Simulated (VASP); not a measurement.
Set up this calculation in VASP 6.6.1, as the native input.

```yaml
Task: relaxation of cell and atoms
Functional: RPBE
Potentials_or_basis: VASP PAW PBE potentials, release 64 (Be, Al)
Cutoff: 600 eV
k_mesh: 3 × 3 × 7
Occupations: fermi-dirac, width 0.05 eV
Spin: no spin polarisation
Further_INCAR_settings: ALGO = Normal; EDIFF = 1e-06; IBRION = 2; EDIFFG = -0.02; NSW = 60; ISIF = 3
```

The structure of Be2Al5 lies in POSCAR:

```
Be2Al5
1.0
    6.4105600000      0.0000000000      0.0000000000
    0.0000000000      6.4105600000      0.0000000000
    0.0000000000      0.0000000000      2.6880600000
Be Al
2 5
Direct
    0.5000000000      0.0000000000      0.0000000000
    0.0000000000      0.5000000000      0.0000000000
    0.7906600000      0.7906600000      0.5000000000
    0.2093400000      0.2093400000      0.5000000000
    0.2093400000      0.7906600000      0.5000000000
    0.7906600000      0.2093400000      0.5000000000
    0.5000000000      0.5000000000      0.5000000000
```

The cell was built by a generator and needn't be a form met in nature.

One way to write it, as run:

INCAR

```
ALGO = Normal
EDIFF = 1E-6
EDIFFG = -0.02
ENCUT = 600
GGA = RP
IBRION = 2
ISIF = 3
ISMEAR = -1
LASPH = T
LCHARG = F
LREAL = F
LWAVE = F
NELM = 80
NSW = 60
PREC = Accurate
SIGMA = 0.05
```

KPOINTS

```
k-points
0
Gamma
  3 3 7
```

Potentials or basis: VASP PAW PBE potentials, release 64 (Be, Al).

Run with:

```console
$ cat potpaw_PBE.64/Be/POTCAR potpaw_PBE.64/Al/POTCAR > POTCAR
$ mpirun -np 1 vasp_std > vasp.out
```

It gave:

```yaml
Relaxed_volume: 16.07 Å³/atom
Relaxed_cell: a = 6.393 Å, b = 6.393 Å, c = 2.752 Å, α = 90.00°, β = 90.00°, γ = 90.00°
Space_group_after_relaxing_to_0.05_Å: P4/mmm (No. 123)
Energy_gained_by_relaxing: 3.6 meV/atom
Ionic_steps: 8
Pressure_after_relaxing: 0.1 GPa
```

Caveat: the PAW data sets were made with another functional, which shifts forces and pressure a little.

Wall time 39 s on 1 thread of Intel(R) Xeon(R) 6975P-C (Granite Rapids), with other jobs on the host, peak memory 0.25 GiB.

A closer look at the VASP input:

The output of the VASP run above holds a warning:

```
Your highest band is occupied at some k-points! Unless you are
performing a calculation for an insulator or semiconductor, without
unoccupied bands, you have included TOO FEW BANDS!! Please increase
the parameter NBANDS in file INCAR to ensure that the highest band
is unoccupied at all k-points. It is always recommended to include
a few unoccupied bands to accelerate the convergence of
molecular-dynamics runs (even for insulators or semiconductors),
since the presence of unoccupied bands improves wavefunction
prediction and helps to suppress 'band-crossings'.
```

With 13 bands the highest one wasn't always empty. A run without an empty band can't tell whether further states should be occupied, and if they should, its results are off.

So the calculation was run again with this line in the INCAR, and nothing else changed:

```
NBANDS = 19
```

The warning no longer appears.

|  | first run | second run |
| --- | --- | --- |
| relaxed volume per atom (Å³) | 16.07 | 16.07 |
| relaxed length of the first cell vector (Å) | 6.393 | 6.393 |
| relaxed length of the third cell vector (Å) | 2.752 | 2.752 |

Here the values hardly move, which could only be known by checking.

Both runs used VASP 6.6.1, the later one in a build with local bug fixes. The second took 60 s on one core of an Intel Xeon 6975P-C, on a shared host.
